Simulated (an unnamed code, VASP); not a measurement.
# MoSeS: VASP beside the unnamed code, part 2 of 2

One calculation is typed for both programs; each brings its own data sets. How far apart do they land? The cell is taken from a series of runs on this material, whose earlier steps may have relaxed, scaled, displaced or heated it; both programs get it as it stands.

VASP 6.6.1 and the unnamed code.

So far: Set-up; VASP: G0W0 gap, r2SCAN.

**3. The unnamed code: G0W0 gap, r2SCAN**

Level of this step: the unnamed code beside VASP: G0W0 on Kohn-Sham DFT, plane waves, r2SCAN (unnamed code).

Unnamed-code runs on PAW files that the input asks for by source.

The same cell, functional and mesh now go to the unnamed code, which takes its cutoff from its data sets.

input.yaml reads:

```yaml
crystal:
  lattice:
    - [3.2525112014, 0.0, 0.0]
    - [-1.6262556007, 2.8167573265, 0.0]
    - [0.0, 0.0, 13.61727037]
  atoms:
    - { symbol: Mo, position: [0.0, 0.0, 0.25914775] }
    - { symbol: Mo, position: [0.0, 0.0, 0.74085225] }
    - { symbol: Se, position: [0.66666667, 0.33333333, 0.86488755] }
    - { symbol: Se, position: [0.33333333, 0.66666667, 0.13511245] }
    - { symbol: S, position: [0.33333333, 0.66666667, 0.3705878] }
    - { symbol: S, position: [0.66666667, 0.33333333, 0.6294122] }
kpoints:
  mp_grid: { grid: [9, 9, 2] }
hamiltonian:
  xc: r2scan
  pseudopotentials: { kind: paw, source: dft }
scf:
  occupations: { method: fixed }
gw:
  n_empty_bands: 326
  ecut_chi: 110.0
  qp_bands: [v2, c2]
  qp_kpoints: band_edges
  screening: { model: contour_deformation }
```

The run is started by

```console
> dft run input.yaml --threads 4 --pin off --max-ram 138240MiB --backend cuda --events-out ev --progress --plain --runs-dir out --devices 1 --max-vram 26GiB
```

Numbers of over 12 decimals in the logs are rounded to 6 here.

The log of the run:

```text
GPUs: using 1 of 1 available (devices: 1).
Engine: dft, x86_64-unknown-linux-gnu
Pseudopotentials: kind: paw
Pseudopotential: Mo, paw, valence charge 14, recommended cutoff 500 eV (normal), Mo.paw
Pseudopotential: Se, paw, valence charge 16, recommended cutoff 820 eV (meta_gga), Se.paw
Pseudopotential: S, paw, valence charge 6, recommended cutoff 510 eV (normal), S.paw
Functional definition: r2SCAN
  parameter k0 = 0.174
  parameter k1 = 0.065
  parameter a1 = 4.9479
  exchange = r2scan_x(k0 = k0, k1 = k1, a1 = a1)
  correlation = r2scan_c
device memory: the entry about to start is reckoned to put 4.6 GiB on a device that reports 35.7 GiB free (of which the cap on the GPU budget leaves the run 26.0 GiB)
GPU FFT provider: cuFFT
GPU libraries: cuBLAS 13.8.2, cuFFT 12.4.0, cuSOLVER 12.3.4
Crystal: 6 atoms, lattice volume = 124.755 Å³
Basis set: ecut = 820 eV, 6669 PW (Γ), exchange–correlation on 160×160×640 points (64 copies of the dense FFT grid, shifted against one another)
Bands: 44, of which v1, the nominal top of the filled ones, is band 36 counted from 1 (35 counted from 0)
Symmetry: 12 space group operations
Space group: P-3m1 (ITA 164), of the structure as read, at distance tolerance 5.0e-5 Å
k-points: 24 of 162
Non-local potential: Mo, projectors of the file, l = 0: 3, l = 1: 3, l = 2: 2, l = 3: 2
Non-local potential: Se, projectors of the file, l = 0: 2, l = 1: 2, l = 2: 3, l = 3: 1
Non-local potential: S, projectors of the file, l = 0: 2, l = 1: 2, l = 2: 2
PAW form: soft (Blöchl's): semilocal exchange-correlation on the pseudo side does not see the compensation charge
PAW frozen core: Mo, regenerated for the run's functional (the file was generated under x = pbe(κ = 0.804, μ = 0.219515), c = pbe(β = 0.066725))
PAW frozen core: Se, regenerated for the run's functional (the file was generated under x = pbe(κ = 0.804, μ = 0.219515), c = pbe(β = 0.066725))
PAW frozen core: S, regenerated for the run's functional (the file was generated under x = pbe(κ = 0.804, μ = 0.219515), c = pbe(β = 0.066725))
PAW one-centre angular grid: Mo, 590 points (default); XC on 203 of its mesh's 507 points in the sphere
PAW one-centre angular grid: Se, 590 points (default); XC on 160 Gauss nodes
PAW one-centre angular grid: S, 302 points (default); XC on 160 Gauss nodes
Initial density: superposition of atomic densities (chi_scale 0.1, normalization cell, long waves kept (reshape's long-wave potential 0.50 eV rms))
Initial wavefunctions: pseudopotential atomic-orbital guess
GPU buffer pool allocated for 256000 grid points (all kernels)
GPU transforms: local potential and band sums: pruned to the plane-wave sphere, on 30×36×135
Functional: x = r2scan, c = r2scan; τ floored in thin density (d = 2e-4 eV/Å³)
SCF iter   1: F=—  HF=-22710.763600 eV  |F-HF|=—  |Δ(HF+E_count)|=         —  Δρ=5.01e-2  dr2=8.94e0  dr2_τ=3.46e-1  ethr=3.10e-3  ⟨swp⟩=5.0  Hψ=3866  notcnv=0  defer=121
preconditioner: auto → Resta (q_TF=auto, 2.489 Å⁻¹)  ε∞=6.4  [insulator: Δε(μ)=0.928 eV  Ē_g=8.561 eV  n_scr=40 (ndim 8)  ℏωp=19.9 eV  f_vac=0.084  ε∞_Penn≈6.4]
SCF iter   2: F=—  HF=-22709.584138 eV  |F-HF|=—  |Δ(HF+E_count)|=    1.18e0  Δρ=2.54e-2  dr2=1.38e0  dr2_τ=1.28e-1  ethr=3.10e-3  ⟨swp⟩=3.0  Hψ=1741  notcnv=0  defer=124
SCF iter   3: F=—  HF=-22709.418355 eV  |F-HF|=—  |Δ(HF+E_count)|=   1.66e-1  Δρ=1.27e-2  dr2=2.90e-1  dr2_τ=1.03e-2  ethr=1.92e-3  ⟨swp⟩=2.1  Hψ=1334  notcnv=0  defer=123
SCF iter   4: F=—  HF=-22709.402600 eV  |F-HF|=—  |Δ(HF+E_count)|=   1.58e-2  Δρ=3.18e-3  dr2=3.37e-2  dr2_τ=4.02e-3  ethr=4.02e-4  ⟨swp⟩=2.8  Hψ=1429  notcnv=0  defer=136
SCF iter   5: F=—  HF=-22709.403283 eV  |F-HF|=—  |Δ(HF+E_count)|=   6.83e-4  Δρ=2.46e-3  dr2=1.63e-2  dr2_τ=3.56e-3  ethr=4.68e-5  ⟨swp⟩=3.1  Hψ=1545  notcnv=0  defer=144
SCF iter   6: F=—  HF=-22709.402096 eV  |F-HF|=—  |Δ(HF+E_count)|=   1.19e-3  Δρ=5.13e-4  dr2=8.57e-4  dr2_τ=1.24e-4  ethr=2.27e-5  ⟨swp⟩=2.4  Hψ=1300  notcnv=0  defer=144
SCF iter   7: F=—  HF=-22709.402096 eV  |F-HF|=—  |Δ(HF+E_count)|=   7.80e-7  Δρ=2.39e-4  dr2=1.18e-4  dr2_τ=4.71e-6  ethr=1.19e-6  ⟨swp⟩=2.0  Hψ=1787  notcnv=0  defer=144
SCF iter   8: F=—  HF=-22709.402149 eV  |F-HF|=—  |Δ(HF+E_count)|=   5.20e-5  Δρ=7.52e-5  dr2=1.23e-5  dr2_τ=3.86e-7  ethr=1.63e-7  ⟨swp⟩=2.0  Hψ=1386  notcnv=0  defer=100
SCF iter   9: F=—  HF=-22709.402157 eV  |F-HF|=—  |Δ(HF+E_count)|=   8.43e-6  Δρ=1.68e-5  dr2=4.68e-7  dr2_τ=1.42e-8  ethr=1.70e-8  ⟨swp⟩=2.0  Hψ=1486  notcnv=0  defer=97
SCF iter  10: F=-22709.402157 eV  HF=-22709.402157 eV  |F-HF|=1.09e-8  |Δ(HF+E_count)|=   4.38e-7  Δρ=3.24e-6  dr2=1.44e-8  dr2_τ=2.11e-9  ethr=1.39e-10  ⟨swp⟩=11.3  Hψ=4472  notcnv=0
SCF 1 converged in 10 iterations: F = -22709.402157 eV  dr2 = 1.44e-8
  greatest PAW one-centre occupation: 0.997 electrons in one spin orbital (limit 2), on the Se atom at site 3 (counted from 0), in its partial waves of l = 2
[...]
k-point 1: bands = [... 32 lower, 8.5565, 8.5565, 9.9070, 10.3110, 12.8531, 12.8531, 12.8824, 12.8824, ... 4 higher]
  k-point 2: bands = [... 32 lower, 8.5303, 9.1176, 9.5922, 10.1739, 12.4971, 12.6469, 12.6690, 12.8559, ... 4 higher]
  k-point 23: bands = [... 32 lower, 7.6752, 7.6752, 9.8782, 9.8782, 11.5066, 11.5209, 12.8624, 12.8624, ... 4 higher]
--- G₀W₀: contour deformation, 7 samples at zero and on the imaginary axis and 2 off it, 162 q-points, 326 empty bands' worth ---
  eigenvalues of the whole cell's RPA ε∞ on this k-mesh (on a slab, of 1 + 4πα/V) = 4.3986, 13.4514, 13.4514; static W/v taken at q = 0 is 0.094977
  bands read: the sum over 362 bands ends inside a degenerate multiplet in 1 slot, whose members it reads at an even weight; the widest, k=1: bands 362 to 363 (counted from 1) at 1/2 each
  gw.qp_kpoints: band_edges: 18 of 24 stored k-points solved, in 1 pass; an edge of the gap read off the rows below is read off those points alone
    valence top: of the k-points left out ik 11 came nearest to being solved in a further pass, in band 36 (counted from 1, as in the quasiparticle table): it holds the edge there only if its correction is more favourable than any solved in that band by at least 0.603 eV; those differ by 0.099 eV
    conduction bottom: of the k-points left out ik 11 came nearest to being solved in a further pass, in band 37 (counted from 1, as in the quasiparticle table): it holds the edge there only if its correction is more favourable than any solved in that band by at least 0.398 eV; those differ by 0.111 eV
    ik  band        ε_KS         Σx   Σc(E_QP)       V_xc       Z   E_QP_lin       E_QP  E_QP is
     0    35      9.6077   -18.3621     1.0006   -17.3559  0.7336     9.6021     9.6021  root
     0    36     10.4014   -19.5531     0.6994   -18.9014  0.7376    10.4490    10.4491  root
     0    37     12.8402   -13.7881    -4.1586   -18.3751  0.7403    13.2728    13.2686  root
     0    38     12.8402   -13.7881    -4.1586   -18.3751  0.7403    13.2728    13.2686  root
     1    35      9.9070   -19.1000     0.8147   -18.3214  0.7368     9.9431     9.9431  root
     1    36     10.3110   -19.2596     0.8448   -18.4340  0.7387    10.3302    10.3303  root
     1    37     12.8531   -13.8128    -4.1732   -18.4130  0.7388    13.2844    13.2802  root
     1    38     12.8531   -13.8128    -4.1732   -18.4130  0.7388    13.2844    13.2802  root
     2    35      9.5922   -18.6540     1.0437   -17.6185  0.7332     9.6004     9.6004  root
     2    36     10.1739   -19.4955     0.8547   -18.6803  0.7375    10.2134    10.2134  root
     2    37     12.4971   -13.6065    -4.0096   -17.9942  0.7454    12.8784    12.8752  root
     2    38     12.6469   -13.9106    -4.1964   -18.5207  0.7412    13.0644    13.0605  root
     3    35      9.7913   -19.2531     0.8825   -18.4150  0.7357     9.8357     9.8357  root
     3    36     10.1354   -19.3116     0.9644   -18.3646  0.7385    10.1528    10.1528  root
     3    37     12.5158   -13.7286    -4.0533   -18.1811  0.7477    12.9184    12.9149  root
     3    38     12.6521   -13.9216    -4.2135   -18.5705  0.7472    13.0916    13.0875  root
     4    35      9.2818   -19.0300     1.2147   -17.8420  0.7292     9.3084     9.3085  root
     4    36      9.5358   -19.2262     1.1963   -18.0450  0.7342     9.5509     9.5509  root
     4    37     11.7916   -13.3204    -3.8795   -17.5577  0.7490    12.1518    12.1495  root
     4    38     12.3890   -14.4270    -4.1644   -19.0041  0.7315    12.8062    12.8018  root
     5    35      9.3295   -19.2670     1.1197   -18.1945  0.7302     9.3768     9.3768  root
     5    36      9.5345   -19.2044     1.2063   -18.0104  0.7344     9.5468     9.5468  root
     5    37     11.9266   -13.7200    -3.9504   -18.0552  0.7480    12.3142    12.3115  root
     5    38     12.1758   -13.8384    -4.0545   -18.2708  0.7362    12.5570    12.5538  root
[...]
22    35      9.8738   -19.1250     0.3712   -18.8476  0.7395     9.9674     9.9675  root
    22    36      9.8738   -19.1250     0.3712   -18.8476  0.7395     9.9674     9.9675  root
    22    37     11.5052   -16.2312    -3.6971   -20.3967  0.7321    11.9772    11.9736  root
    22    38     11.5221   -16.2315    -3.6944   -20.3915  0.7324    11.9913    11.9877  root
    23    35      9.8782   -19.1474     0.3717   -18.8705  0.7395     9.9728     9.9729  root
    23    36      9.8782   -19.1474     0.3717   -18.8705  0.7395     9.9728     9.9729  root
    23    37     11.5066   -16.2279    -3.6936   -20.3893  0.7322    11.9779    11.9743  root
    23    38     11.5209   -16.2343    -3.6975   -20.3979  0.7323    11.9907    11.9871  root
```

Elapsed: 2.6 min, on 1 × NVIDIA H100 80GB HBM3 (shared by up to 3 runs) with 4 threads of AMD EPYC 7R13 (Zen 3), shared host; peak memory 3.5 GiB.

The column dr2 measures how far the density is from self-consistency, as an energy; F and HF (Harris–Foulkes) agree once it is small.

**4. Comparison**

Known differences besides the potentials themselves: VASP keeps PBE cores, the unnamed code makes them for the functional; fixed occupations in the unnamed code, narrow Gaussian smearing in VASP; the data sets hold 72 valence electrons in the unnamed code (on PAW files that the input asks for by source) and 52 in VASP; the cutoff is 820 eV in the unnamed code and 370 eV in VASP; the unnamed code integrates over frequency by contour deformation, VASP on a grid of NOMEGA points; the unnamed code's G0W0 levels solve the quasiparticle equation, VASP's are linearised. Total energies have different zeros and are not compared.

The two programs side by side:

```csv
quantity,unnamed code,VASP,difference
G0W0 gap on the mesh (eV),1.52,1.61,-0.08
Kohn-Sham gap under it (eV),1.10,1.10,0.00
```

VASP's log warns that its frequency grid doesn't suit quasiparticle energies on this mesh.

**5. Results**

- difference in G0W0 gap on the mesh (G0W0 gap, r2SCAN): -0.081 eV

**Reading.** The difference in G0W0 gap on the mesh is -0.081 eV (G0W0 gap, r2SCAN). The data sets hold unlike numbers of valence electrons (72 in the unnamed code and 52 in VASP), so part of the differences may come from the potentials. How closely two codes agree says nothing of how well the functional describes the real material.

**A fault in the set-up: too few frequencies**

The run discussed here is shown in an earlier part, not in this one.

One thing was left open. The log of VASP's G0W0 run says:

```text
 -----------------------------------------------------------------------------
|                                                                             |
|           W    W    AA    RRRRR   N    N  II  N    N   GGGG   !!!           |
|           W    W   A  A   R    R  NN   N  II  NN   N  G    G  !!!           |
|           W    W  A    A  R    R  N N  N  II  N N  N  G       !!!           |
|           W WW W  AAAAAA  RRRRR   N  N N  II  N  N N  G  GGG   !            |
|           WW  WW  A    A  R   R   N   NN  II  N   NN  G    G                |
|           W    W  A    A  R    R  N    N  II  N    N   GGGG   !!!           |
|                                                                             |
|     Automatic setting of frequency mesh for GW failed. Frequency mesh       |
|     properly not suitable for determining QP energies. Consider             |
|     increasing number of kpoints.                                           |
|                                                                             |
 -----------------------------------------------------------------------------
```

NOMEGA = 64 has to cover frequencies up to 222 eV, and near 10 eV its points are 0.60 eV apart. Its first step, 0.70 eV, is too large beside a starting gap of 1.10 eV. The warning suggests more k points, but the grid itself can be refined on the same mesh. Unless CSHIFT is set, fewer frequencies also mean a wider broadening of the response, and a wide broadening shifts the quasiparticle levels.

The rerun takes more frequencies, sets the end of the grid's dense part (OMEGAMAX), and fixes CSHIFT so that grid and broadening can be tested one at a time. After a fresh ground state and empty bands, the GW step runs with these changes:

```diff
-NOMEGA = 64
+NOMEGA = 384
+MAXMEM = 1400
+OMEGAMAX = 30
+CSHIFT = 0.2
```

MAXMEM only caps each rank's memory. All runs of the test:

| run | NOMEGA | OMEGAMAX (eV) | CSHIFT (eV) | spacing near 10 eV (eV) | grid warning | gap (eV) |
| --- | --- | --- | --- | --- | --- | --- |
| first run | 64 | default | default | 0.60 | yes | 1.605 |
| the same again | 64 | default | default | 0.60 | yes | 1.605 |
| test | 192 | 30 | 0.4 | 0.30 | no | 1.535 |
| test | 192 | 30 | 0.2 | 0.30 | no | 1.528 |
| rerun | 384 | 30 | 0.2 | 0.15 | no | 1.524 |

Doubling the grid from 192 to 384 points moves the gap by 4 meV, and the warning is gone. Halving the broadening from 0.4 to 0.2 eV moves it by 7 meV. The rerun is thus converged in the frequency integration to about 0.02 eV. The first run was on 16 MPI ranks of AMD EPYC 9R45 (Zen 5), shared host. The new runs used another build of VASP 6.6.1, on 32 MPI ranks of AMD EPYC (Zen 4) in a virtual machine, shared host.

The quasiparticle gap on this mesh is 1.52 eV, not 1.61 eV: the first grid put it 0.08 eV (5 %) too high. The GW correction to the starting gap is +0.42 eV in place of +0.50 eV. Anything else that rests on VASP's first quasiparticle levels still carries the first grid's error. The reruns keep the bands, response cutoff and k mesh of the first, so they say nothing about convergence in those.

Beside the unnamed code, whose run is unchanged:

| quantity (eV) | unnamed code | VASP, first | VASP, rerun | difference, first | difference, rerun |
| --- | --- | --- | --- | --- | --- |
| G0W0 gap | 1.52 | 1.61 | 1.52 | -0.08 | 0.00 |

The two programs' G0W0 gaps were 0.08 eV apart, and now agree to 0.01 eV. Most of the first difference came from VASP's frequency grid.

[Lines on the potential files, build, host, timing and source positions are cut from VASP's logs without a mark.]

[Logs are printed without paths, hosts, clocks, repeated set-up lines and the standing remarks that a program may print on its own settings, such as how far it seeks lower states.]

[Hosts, paths, dates, database ids (printed as entryN), source tags and the programs' standing remarks are cut or masked in the printed files.]
